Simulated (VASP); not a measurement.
# How long does r²SCAN take for TiSi?

The system is a crystal of composition TiSi. A run at the r²SCAN level (8 atoms, 12×12×12 k mesh) needed 58 min in VASP, with 4 MPI ranks on an Intel Xeon 6975P-C (Granite Rapids).

Cell: 8 atoms, space group I4_1/amd, edges of 9.737 Å, angles of 158.9°, 158.9° and 30°, 14.96 Å³ per atom. Single points with forces and stress, run with VASP 6.6.1. Settings: plane waves to 520 eV with PAW (Si, Ti_sv); no spin polarisation.
- PBE (9×9×9 mesh): 56 min with 1 MPI rank on an Intel Xeon Platinum 8259CL (Cascade Lake); no gap, pressure 0.0 GPa, largest force 0.016 eV/Å
- r²SCAN (12×12×12 mesh): 58 min with 4 MPI ranks on an Intel Xeon 6975P-C (Granite Rapids); no gap, pressure −1.6 GPa, largest force 0.082 eV/Å

No cost ratio is given, since the runs differ in hardware and settings.

The r²SCAN run was launched with `mpirun -np 4 vasp_std > vasp.out`.

Each time is the wall time of a single run on a shared host, where other jobs can slow it. Results belong to these settings; their convergence is not shown here.

Checking the settings:

There is a warning in the output of one of the VASP runs behind these results (TiSi, PBE, 9×9×9 mesh):

```
You have a (more or less) 'small supercell' and for smaller cells
it is recommended to use the reciprocal-space projection scheme!
The real-space optimization is not efficient for small cells and it
is also less accurate ...
Therefore, set LREAL=.FALSE. in the INCAR file.
```

LREAL = Auto evaluates the projectors on a real-space grid. That approximation is meant to save time in large cells, and LREAL = .FALSE. avoids its error.

So the calculation was run again with this line in the INCAR, all else as before:

```
LREAL = .FALSE.
```

The warning no longer appears.

|  | first run | second run |
| --- | --- | --- |
| largest force on an atom (eV/Å) | 0.016 | 0.020 |

Here the changes are small in absolute terms, which could only be known by checking.

Both runs used VASP 6.6.1, the later one in a build with local bug fixes. The second took 26 min on one core of an Intel Xeon 6975P-C, on a shared host.
